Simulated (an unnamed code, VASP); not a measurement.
# PtS2 in two plane-wave programs, part 2 of 3

One calculation is typed for both programs; each brings its own data sets. How far apart do they land? The cell is taken from a series of runs on this material, whose earlier steps may have relaxed, scaled, displaced or heated it; both programs get it as it stands.

VASP 6.6.1 and the unnamed code.

So far: The starting structure; the unnamed code: zone-centre phonons, PBE, pair 1.

## (3) VASP: zone-centre phonons, PBE, pair 1

Level of this step: PBE; plane waves and PAW (Pt, S) (VASP).

The same cell, functional, mesh and smearing now go to VASP, with its own data sets.

Lines of VASP's logs that name or quote its potential files are left out.

File INCAR:

```
SYSTEM = PtS2
PREC = Accurate
ENCUT = 500
EDIFF = 1E-08
NELM = 120
ISMEAR = 1
SIGMA = 0.2
LREAL = .FALSE.
ALGO = Normal
GGA = PE
NBANDS = 17
LASPH = .TRUE.
LORBIT = 11
LWAVE = .FALSE.
LCHARG = .FALSE.
ISIF = 2
LDIPOL = .TRUE.
IDIPOL = 3
DIPOL = 0.5 0.5 0.333
LVHAR = .TRUE.
IBRION = 8
GGA_COMPAT = .FALSE.
NELMDL = -8
KPAR = 2
```

File POSCAR:

```
PtS2
1.0
    3.4503864822      0.0000000000      0.0000000000
   -1.7251932411      3.0183054005      0.0000000000
    0.0000000000      0.0000000000     30.0000000000
Pt S
1 2
Direct
    0.3423233887      0.6846467774      0.3333333333
    0.6621716390      0.3243432780      0.3799894166
    0.6621716390      0.3243432780      0.2866772500
```

File KPOINTS:

```
Automatic mesh
0
Gamma
15 15 1
0 0 0
```

Potentials, in the order of the species: Pt and S (PBE family, release 64).

The run is started by

```sh
$ mpirun -np 2 vasp_std
```

Numbers of over 12 decimals in the logs are rounded to 6 here.

What it wrote:

```text
[banner, memory and clock lines left out]
running    2 mpi-ranks, on    1 nodes
 distrk:  each k-point on    1 cores,    2 groups
 distr:  one band on    1 cores,    1 groups

 POSCAR found type information on POSCAR PtS
 POSCAR found :  2 types and       3 ions
 LDA part: xc-table for (Slater+PW92), standard interpolation
 POSCAR, INCAR and KPOINTS ok, starting setup
 FFT: planning ... GRIDC
 FFT: planning ... GRID_SOFT
 FFT: planning ... GRID
 WAVECAR not read
 entering main loop
       N       E                     dE             d eps       ncg     rms          rms(c)
DAV:   1     0.174609342412E+03    0.17461E+03   -0.68626E+03  2176   0.885E+02
DAV:   2     0.559293372475E+01   -0.16902E+03   -0.16013E+03  3604   0.164E+02
DAV:   3    -0.143106771978E+02   -0.19904E+02   -0.19669E+02  2744   0.708E+01
DAV:   4    -0.147225519408E+02   -0.41187E+00   -0.40740E+00  3028   0.120E+01
DAV:   5    -0.147316162871E+02   -0.90643E-02   -0.90547E-02  3028   0.170E+00
DAV:   6    -0.147319437014E+02   -0.32741E-03   -0.32741E-03  3375   0.309E-01
DAV:   7    -0.147319499405E+02   -0.62391E-05   -0.62392E-05  3085   0.328E-02
DAV:   8    -0.147319502171E+02   -0.27663E-06   -0.27666E-06  3443   0.580E-03    0.181E+01
DAV:   9    -0.140924141925E+02    0.63954E+00   -0.85439E+00  2974   0.235E+01    0.136E+01
DAV:  10    -0.138296955749E+02    0.26272E+00   -0.35895E+00  2694   0.185E+01    0.507E+00
DAV:  11    -0.136653654570E+02    0.16433E+00   -0.47906E-01  2632   0.581E+00    0.685E-01
DAV:  12    -0.136613909073E+02    0.39745E-02   -0.43842E-02  2858   0.154E+00    0.240E-01
DAV:  13    -0.136615703999E+02   -0.17949E-03   -0.22186E-03  2803   0.341E-01    0.167E-01
DAV:  14    -0.136616294004E+02   -0.59001E-04   -0.33307E-04  2691   0.166E-01    0.104E-01
[...]
DAV:  24    -0.136616048420E+02   -0.87124E-07   -0.74902E-09  2472   0.455E-04    0.522E-04
DAV:  25    -0.136616050941E+02   -0.25214E-06   -0.74432E-09  2010   0.327E-04    0.775E-05
DAV:  26    -0.136616051601E+02   -0.65997E-07   -0.92619E-10  2425   0.143E-04    0.169E-04
DAV:  27    -0.136616052245E+02   -0.64371E-07   -0.56541E-10  2248   0.108E-04    0.265E-05
DAV:  28    -0.136616052395E+02   -0.15047E-07   -0.18427E-10  2315   0.635E-05    0.626E-05
DAV:  29    -0.136616052573E+02   -0.17797E-07    0.17888E-10  2353   0.350E-05    0.627E-06
DAV:  30    -0.136616052685E+02   -0.11215E-07    0.17523E-10  2242   0.255E-05    0.133E-05
DAV:  31    -0.136616052738E+02   -0.52160E-08    0.22328E-10  2260   0.139E-05
   1 F= -.13661605E+02 E0= -.13661690E+02  d E =0.254270E-03
 Linear response reoptimize wavefunctions to high precision
DAV:   1    -0.136616052774E+02   -0.36182E-08    0.22296E-10  2267   0.133E-05
DAV:   2    -0.136616052774E+02   -0.40018E-10    0.23900E-10  1992   0.209E-06
 Linear response DOF=           6
 Linear response progress:
  Degree of freedom:   1/  6
       N       E                     dE             d eps       ncg     rms          rms(c)
RMM:   1    -0.256129263721E+00   -0.25613E+00   -0.28646E-01  6839   0.330E+00
RMM:   2    -0.250009271095E+00    0.61200E-02   -0.80515E-03  6000   0.522E-01    0.209E-01
RMM:   3    -0.249892051387E+00    0.11722E-03   -0.52574E-04  6008   0.136E-01    0.127E-01
RMM:   4    -0.250511919607E+00   -0.61987E-03   -0.72875E-04  6291   0.148E-01    0.288E-02
RMM:   5    -0.250494624590E+00    0.17295E-04   -0.48421E-05  6303   0.440E-02    0.903E-03
RMM:   6    -0.250500647484E+00   -0.60229E-05   -0.30796E-06  6590   0.109E-02    0.212E-03
RMM:   7    -0.250492406533E+00    0.82410E-05   -0.52447E-07  6757   0.430E-03    0.103E-03
RMM:   8    -0.250482416782E+00    0.99898E-05   -0.14764E-07  6772   0.197E-03    0.626E-04
RMM:   9    -0.250477945593E+00    0.44712E-05   -0.30734E-08  6629   0.993E-04    0.132E-04
RMM:  10    -0.250476518648E+00    0.14269E-05   -0.61221E-09  6904   0.295E-04    0.342E-05
RMM:  11    -0.250476659354E+00   -0.14071E-06   -0.73628E-09  7085   0.138E-04    0.218E-05
RMM:  12    -0.250476878102E+00   -0.21875E-06    0.16664E-08  6961   0.873E-05    0.494E-06
RMM:  13    -0.250476916769E+00   -0.38667E-07   -0.14782E-08  7284   0.654E-05    0.291E-06
[...]
RMM:  16    -0.249039416903E+00    0.82964E-07   -0.38741E-08  4276   0.119E-04    0.494E-06
RMM:  17    -0.249039434706E+00   -0.17803E-07   -0.20917E-08  4206   0.751E-05    0.385E-06
RMM:  18    -0.249039474698E+00   -0.39992E-07   -0.11191E-08  4304   0.820E-05    0.168E-06
RMM:  19    -0.249039470496E+00    0.42021E-08   -0.83472E-09  4036   0.648E-05    0.133E-06
 first order change of Fermi-energy  -0.42885E+00
 force on displaced ion       1 direction 2 :   0.000  -3.273   0.000
 Linear response progress:
  Degree of freedom:   3/  6
       N       E                     dE             d eps       ncg     rms          rms(c)
RMM:   1    -0.322870854219E+00   -0.32287E+00   -0.37711E-01  5408   0.357E+00
RMM:   2    -0.314859651935E+00    0.80112E-02   -0.17053E-02  3758   0.804E-01    0.925E-01
RMM:   3    -0.388694554448E+00   -0.73835E-01   -0.21060E-01  4425   0.159E+00    0.170E+00
RMM:   4    -0.279211205375E+00    0.10948E+00   -0.69260E-02  3993   0.986E-01    0.153E-01
RMM:   5    -0.278771475244E+00    0.43973E-03   -0.27333E-03  3832   0.243E-01    0.645E-02
[...]
RMM:  26    -0.279358997379E+00   -0.20115E-07   -0.16671E-08  4023   0.619E-05    0.271E-07
RMM:  27    -0.279358998929E+00   -0.15505E-08   -0.28108E-08  3551   0.610E-05    0.165E-07
 first order change of Fermi-energy   0.10431E+00
 force on displaced ion       1 direction 3 :  -0.000  -0.002   0.164
 Linear response progress:
  Degree of freedom:   4/  6
       N       E                     dE             d eps       ncg     rms          rms(c)
RMM:   1    -0.973237974989E-01   -0.97324E-01    0.45062E-03  9318   0.201E+00
RMM:   2    -0.956744856077E-01    0.16493E-02   -0.26269E-03  6286   0.315E-01    0.118E-01
RMM:   3    -0.957468553807E-01   -0.72370E-04   -0.11059E-04  6225   0.668E-02    0.647E-02
[... 10 lines left out ...]
RMM:  14    -0.959476397556E-01    0.95469E-09   -0.10811E-07  7171   0.668E-05    0.699E-07
RMM:  15    -0.959476381041E-01    0.16515E-08   -0.12462E-07  6514   0.661E-05    0.305E-07
RMM:  16    -0.959476380706E-01    0.33525E-10   -0.12405E-07  6660   0.661E-05    0.275E-07
RMM:  17    -0.959476394004E-01   -0.13298E-08   -0.13181E-07  6687   0.660E-05    0.177E-07
RMM:  18    -0.959476389943E-01    0.40601E-09   -0.13124E-07  6779   0.660E-05    0.105E-07
RMM:  19    -0.959476387259E-01    0.26848E-09   -0.13390E-07  6624   0.659E-05    0.432E-08
 first order change of Fermi-energy   0.26549E-02
 force on displaced ion       2 direction 1 :  -0.703  -0.027  -0.005
 Linear response progress:
  Degree of freedom:   5/  6
       N       E                     dE             d eps       ncg     rms          rms(c)
RMM:   1    -0.975378692505E-01   -0.97538E-01    0.11815E-02  5263   0.202E+00
RMM:   2    -0.958706247787E-01    0.16672E-02   -0.27370E-03  3587   0.321E-01    0.142E-01
RMM:   3    -0.960060544847E-01   -0.13543E-03   -0.15815E-04  3815   0.784E-02    0.790E-02
RMM:   4    -0.963071783785E-01   -0.30112E-03   -0.25908E-04  3919   0.685E-02    0.742E-02
RMM:   5    -0.962178752722E-01    0.89303E-04   -0.12841E-04  3921   0.473E-02    0.154E-02
RMM:   6    -0.962242293627E-01   -0.63541E-05   -0.17564E-06  3861   0.153E-02    0.638E-03
RMM:   7    -0.962129364898E-01    0.11293E-04   -0.11578E-06  3876   0.618E-03    0.167E-03
RMM:   8    -0.962108681952E-01    0.20683E-05   -0.31133E-07  3957   0.139E-03    0.786E-04
RMM:   9    -0.962139390317E-01   -0.30708E-05   -0.14160E-07  3894   0.763E-04    0.196E-04
RMM:  10    -0.962138619622E-01    0.77069E-07   -0.21372E-08  3973   0.250E-04    0.109E-04
RMM:  11    -0.962135933741E-01    0.26859E-06    0.16025E-08  3949   0.250E-04    0.520E-05
RMM:  12    -0.962137398973E-01   -0.14652E-06    0.33567E-08  4130   0.131E-04    0.364E-05
RMM:  13    -0.962137652682E-01   -0.25371E-07    0.20511E-07  4045   0.230E-04    0.210E-05
RMM:  14    -0.962137593954E-01    0.58728E-08    0.12580E-07  4228   0.122E-04    0.110E-05
RMM:  15    -0.962137254349E-01    0.33960E-07   -0.14927E-08  4216   0.113E-04    0.585E-06
RMM:  16    -0.962137094777E-01    0.15957E-07   -0.11616E-08  4297   0.999E-05    0.362E-06
RMM:  17    -0.962137128593E-01   -0.33816E-08    0.13496E-08  4259   0.934E-05    0.217E-06
 first order change of Fermi-energy   0.21401E+00
 force on displaced ion       2 direction 2 :  -0.000  -2.206  -0.759
 Linear response progress:
  Degree of freedom:   6/  6
       N       E                     dE             d eps       ncg     rms          rms(c)
RMM:   1    -0.147743272769E+00   -0.14774E+00    0.53415E-02  5818   0.211E+00
RMM:   2    -0.140765863629E+00    0.69774E-02   -0.59304E-03  3786   0.538E-01    0.446E-01
RMM:   3    -0.152710503074E+00   -0.11945E-01   -0.34668E-02  4171   0.654E-01    0.721E-01
RMM:   4    -0.134792447077E+00    0.17918E-01   -0.10055E-02  3946   0.406E-01    0.156E-01
RMM:   5    -0.134790094291E+00    0.23528E-05   -0.41789E-04  3844   0.105E-01    0.502E-02
RMM:   6    -0.134960292064E+00   -0.17020E-03   -0.14390E-05  3851   0.232E-02    0.207E-02
RMM:   7    -0.135058611008E+00   -0.98319E-04   -0.58551E-06  3893   0.109E-02    0.563E-03
RMM:   8    -0.135078684469E+00   -0.20073E-04   -0.94484E-07  3874   0.501E-03    0.293E-03
RMM:   9    -0.135122113527E+00   -0.43429E-04   -0.11345E-06  3867   0.388E-03    0.154E-03
RMM:  10    -0.135158049164E+00   -0.35936E-04   -0.89963E-07  3894   0.290E-03    0.937E-04
RMM:  11    -0.135190146011E+00   -0.32097E-04   -0.10468E-06  3904   0.225E-03    0.434E-04
RMM:  12    -0.135202094224E+00   -0.11948E-04   -0.10522E-06  4052   0.962E-04    0.222E-04
RMM:  13    -0.135207224149E+00   -0.51299E-05   -0.48899E-07  4103   0.122E-03    0.159E-04
RMM:  14    -0.135207587619E+00   -0.36347E-06   -0.22993E-07  4135   0.411E-04    0.792E-05
[...]
RMM:  20    -0.135203855363E+00    0.12005E-06   -0.23833E-08  4125   0.954E-05    0.229E-06
RMM:  21    -0.135203835923E+00    0.19440E-07   -0.10650E-08  4024   0.813E-05    0.112E-06
RMM:  22    -0.135203873858E+00   -0.37936E-07    0.34279E-08  4001   0.757E-05    0.111E-06
RMM:  23    -0.135203912332E+00   -0.38473E-07    0.19912E-08  3996   0.740E-05    0.706E-07
RMM:  24    -0.135203970401E+00   -0.58070E-07    0.28934E-08  4041   0.740E-05    0.497E-07
RMM:  25    -0.135204001542E+00   -0.31140E-07    0.31327E-08  3949   0.735E-05    0.251E-07
RMM:  26    -0.135204011884E+00   -0.10342E-07    0.33701E-08  4057   0.735E-05    0.109E-07
RMM:  27    -0.135204015138E+00   -0.32536E-08    0.34410E-08  3805   0.732E-05    0.825E-08
 first order change of Fermi-energy  -0.81411E+00
 force on displaced ion       2 direction 3 :   0.000  -0.740  -6.741
 Linear response finished
```

From OUTCAR (step 3):

```text
ion  position               nearest neighbor table
   1  0.342  0.685  0.333-   2 2.38   3 2.38   2 2.47   3 2.47   2 2.47   3 2.47
   2  0.662  0.324  0.380-   1 2.38   1 2.47   1 2.47
   3  0.662  0.324  0.287-   1 2.38   1 2.47   1 2.47

  LATTYP: Found a base centered orthorhombic cell.
 ALAT       =     3.4503864822
 B/A-ratio  =     1.7495462703
 C/A-ratio  =     8.6946781628

 Subroutine GETGRP returns: Found  4 space group operations
 (whereof  2 operations were pure point group operations)

The static configuration has the point symmetry C_1h.
 The point group associated with its full space group is C_2v.

 Found     64 irreducible k-points:

   k-points           NKPTS =     64   k-points in BZ     NKDIM =     64   number of bands    NBANDS=     17

   dimension x,y,z NGX =    28 NGY =   28 NGZ =  224
   dimension x,y,z NGXF=    56 NGYF=   56 NGZF=  448

   ENCUT  =  500.0 eV  36.75 Ry    6.06 a.u.   6.29  6.34 54.70*2*pi/ulx,y,z

   NELECT =      22.0000    total number of electrons

 k-points in reciprocal lattice and weights: Automatic mesh
   0.00000000  0.00000000  0.00000000       0.004
   0.06666667  0.00000000  0.00000000       0.018
   0.13333333 -0.00000000  0.00000000       0.018
   0.20000000 -0.00000000  0.00000000       0.018
   0.26666667 -0.00000000  0.00000000       0.018
   0.33333333 -0.00000000  0.00000000       0.018
   0.40000000  0.00000000  0.00000000       0.018
   0.46666667 -0.00000000  0.00000000       0.018
   0.00000000  0.06666667  0.00000000       0.009
[...]
0.00000000  0.46666667  0.00000000       0.009
   0.06666667  0.46666667  0.00000000       0.009

 dipolmoment           0.000000      0.000000      0.000000 electrons x Angstroem

 average (electrostatic) potential at core
       1 -77.8753       2 -95.6387       3 -95.6387

  Total       -0.0751620      0.4565386     -0.1460450      0.0000000      0.0000000      0.0000000
  in kB       -0.3854400      2.3411857     -0.7489366      0.0000000      0.0000000      0.0000000
  external PRESSURE =       0.4022697 kB  Pullay stress =       0.0000000 kB

  energy-cutoff  :      500.00
  volume of cell :      312.43
      direct lattice vectors                 reciprocal lattice vectors
     3.450386482  0.000000000  0.000000000     0.289822605  0.165655868  0.000000000
    -1.725193241  3.018305401  0.000000000     0.000000000  0.331311735  0.000000000
     0.000000000  0.000000000 30.000000000     0.000000000  0.000000000  0.033333333

 POSITION                                       TOTAL-FORCE (eV/Angst)
 -----------------------------------------------------------------------------------
      0.00000      2.06647     10.00000         0.000000      0.007522      0.000000
      1.72519      0.97897     11.39968        -0.000000     -0.003761     -0.042351
      1.72519      0.97897      8.60032        -0.000000     -0.003761      0.042351
 -----------------------------------------------------------------------------------
    total drift:                                0.000000     -0.000067      0.000039

 Eigenvectors and eigenvalues of the dynamical matrix
 ----------------------------------------------------

   1 f  =    9.245200 THz    58.089304 2PiTHz  308.386675 cm-1    38.235058 meV
             X         Y         Z           dx          dy          dz
      0.000000  2.066473 10.000000     0.000000    0.010825   -0.000000
      1.725193  0.978967 11.399682    -0.000000   -0.013314   -0.706940
      1.725193  0.978967  8.600317     0.000000   -0.013314    0.706940

   2 f  =    5.603537 THz    35.208060 2PiTHz  186.913866 cm-1    23.174355 meV
             X         Y         Z           dx          dy          dz
      0.000000  2.066473 10.000000    -0.000000    0.000000   -0.235624
      1.725193  0.978967 11.399682     0.000000    0.529881    0.437570
      1.725193  0.978967  8.600317    -0.000000   -0.529881    0.437570

   3 f  =    4.067705 THz    25.558147 2PiTHz  135.684048 cm-1    16.822670 meV
             X         Y         Z           dx          dy          dz
      0.000000  2.066473 10.000000    -0.000000    0.497225    0.000000
      1.725193  0.978967 11.399682     0.000000   -0.613309    0.015358
      1.725193  0.978967  8.600317    -0.000000   -0.613309   -0.015358

   4 f  =    3.564340 THz    22.395410 2PiTHz  118.893590 cm-1    14.740920 meV
             X         Y         Z           dx          dy          dz
      0.000000  2.066473 10.000000     0.000000    0.000000    0.000000
      1.725193  0.978967 11.399682    -0.707107   -0.000000    0.000000
      1.725193  0.978967  8.600317     0.707107   -0.000000    0.000000

   5 f  =    2.987975 THz    18.774000 2PiTHz   99.668112 cm-1    12.357265 meV
             X         Y         Z           dx          dy          dz
      0.000000  2.066473 10.000000    -0.000000   -0.000000   -0.011126
      1.725193  0.978967 11.399682    -0.000000    0.448747   -0.546411
      1.725193  0.978967  8.600317     0.000000   -0.448747   -0.546411

   6 f  =    0.006267 THz     0.039376 2PiTHz    0.209041 cm-1     0.025918 meV
             X         Y         Z           dx          dy          dz
      0.000000  2.066473 10.000000     0.869437   -0.000000    0.000000
      1.725193  0.978967 11.399682     0.349341   -0.000000    0.000000
      1.725193  0.978967  8.600317     0.349341   -0.000000    0.000000

   7 f/i=    0.000372 THz     0.002339 2PiTHz    0.012416 cm-1     0.001539 meV
             X         Y         Z           dx          dy          dz
      0.000000  2.066473 10.000000    -0.000000   -0.867554    0.000000
      1.725193  0.978967 11.399682    -0.000000   -0.351675   -0.000019
      1.725193  0.978967  8.600317    -0.000000   -0.351675    0.000019

   8 f/i=    1.436763 THz     9.027450 2PiTHz   47.925264 cm-1     5.941973 meV
             X         Y         Z           dx          dy          dz
      0.000000  2.066473 10.000000    -0.000000   -0.000000    0.971781
      1.725193  0.978967 11.399682     0.000000    0.133616    0.099840
      1.725193  0.978967  8.600317     0.000000   -0.133616    0.099840

   9 f/i=    1.619253 THz    10.174066 2PiTHz   54.012461 cm-1     6.696689 meV
             X         Y         Z           dx          dy          dz
      0.000000  2.066473 10.000000    -0.494043    0.000000   -0.000000
      1.725193  0.978967 11.399682     0.614785   -0.000000   -0.000000
      1.725193  0.978967  8.600317     0.614785    0.000000   -0.000000

 ELASTIC MODULI CONTR FROM IONIC RELAXATION (kBar)
 Direction    XX          YY          ZZ          XY          YZ          ZX
 --------------------------------------------------------------------------------
 XX        -130.0561    -94.4973   -162.4227     -0.0000      0.0000     -0.0000
 YY         -94.4973   -271.7841   -194.8788      0.0000      0.0000     -0.0000
 ZZ        -162.4227   -194.8788   -231.9307     -0.0000      0.0000     -0.0000
 XY          -0.0000      0.0000     -0.0000      0.0000     -0.0000      0.0000
 YZ           0.0000      0.0000      0.0000     -0.0000    -60.1235      0.0000
 ZX          -0.0000     -0.0000     -0.0000      0.0000      0.0000    -30.3411
 --------------------------------------------------------------------------------

 vacuum level on the upper side and lower side of the slab         2.137         2.137
```

Energies printed during the response cycles are not total energies of the cell.

## (4) Comparison

Known differences besides the potentials themselves: the unnamed code cuts the interaction across the vacuum, VASP repeats the sheet with a dipole correction (LDIPOL); the data sets hold 30 valence electrons in the unnamed code (on its PAW soft_1 files) and 22 in VASP; the cutoff is 420 eV in the unnamed code and 500 eV in VASP. Total energies have different zeros and are not compared.

Compared:

```
                              quantity  unnamed  VASP  difference
frequency 5 of the sorted lists (cm⁻¹)    51.4  99.7       -48.3
```

That frequency is where the two lists differ most. Here are all the zone-centre modes by rising frequency (cm⁻¹; imaginary ones negative). Three are rigid translations and should lie at zero:

```
program                                                     modes
 unnamed   -45.3, 0.0, 0.0, 0.0, 51.4, 115.5, 137.2, 178.0, 309.5
   VASP  -54.0, -47.9, 0.0, 0.2, 99.7, 118.9, 135.7, 186.9, 308.4
```

Not compared: the zone-centre modes one by one (VASP has an acoustic mode far from zero). Where the cell holds vacuum, a pressure given here is an average over it and none of the material.

## Rerun: the dipole correction in a response run

The input of VASP's phonon run in step 3 combines linear response (IBRION = 8) with the dipole correction (LDIPOL). VASP doesn't warn of that, but in this version the combination can spoil the modes that move atoms along the normal. The modes show it: a free slab can be moved in any direction at no cost, so three of them must be zero, yet only two lie within 10 cm⁻¹ of zero.

The rerun leaves the dipole correction out. Changes to INCAR:

```diff
-LDIPOL = .TRUE.
-IDIPOL = 3
-DIPOL = 0.5 0.5 0.333
-LVHAR = .TRUE.
-KPAR = 2
+KPAR = 16
```

KPAR shares the k points among the ranks. Before and after:

| run | LDIPOL |
| --- | --- |
| first run | on |
| rerun | off |
| finite displacements | on |

The modes in cm⁻¹, with imaginary ones negative and each column sorted, so that a row need not be the same vibration throughout:

| no. | first run | rerun | finite displacements | unnamed code, unchanged |
| --- | --- | --- | --- | --- |
| 1 | -54.0 | -54.0 | -54.1 | -45.3 |
| 2 | -47.9 | -0.3 | -0.8 | 0.0 |
| 3 | 0.0 | 0.0 | -0.2 | 0.0 |
| 4 | 0.2 | 0.2 | 0.4 | 0.0 |
| 5 | 99.7 | 50.2 | 49.1 | 51.4 |
| 6 | 118.9 | 118.9 | 114.9 | 115.5 |
| 7 | 135.7 | 135.7 | 135.8 | 137.2 |
| 8 | 186.9 | 178.5 | 178.1 | 178.0 |
| 9 | 308.4 | 308.1 | 308.0 | 309.5 |

Finite displacements (IBRION = 6) are an independent check, and do work with the dipole correction. Row by row, the rerun and that check differ by at most 4.0 cm⁻¹. The first run was on 2 MPI ranks of Intel Xeon Platinum 8259CL at 2.50GHz (Skylake/Cascade Lake), shared host. The new runs used another build of VASP 6.6.1, on 16 MPI ranks of AMD EPYC (Zen 4) in a virtual machine, shared host.

Row by row, the first run and the rerun differ most at no. 2 (-47.9 against -0.3 cm⁻¹), no. 5 (99.7 against 50.2 cm⁻¹) and no. 8 (186.9 against 178.5 cm⁻¹). Row by row, the rerun and the unnamed code differ most at no. 1 (-54.0 against -45.3 cm⁻¹). The new values replace the first ones. The other numbers above are still those of the first settings.

[end of part 2 of 3]

[Lines on the potential files, build, host, timing and source positions are cut from VASP's logs without a mark.]

[Logs are printed without paths, hosts, clocks, repeated set-up lines and the standing remarks that a program may print on its own settings, such as how far it seeks lower states.]

[Hosts, paths, dates, database ids (printed as entryN), source tags and the programs' standing remarks are cut or masked in the printed files.]

[VASP runs that did not converge can be left out without a line of their own.]
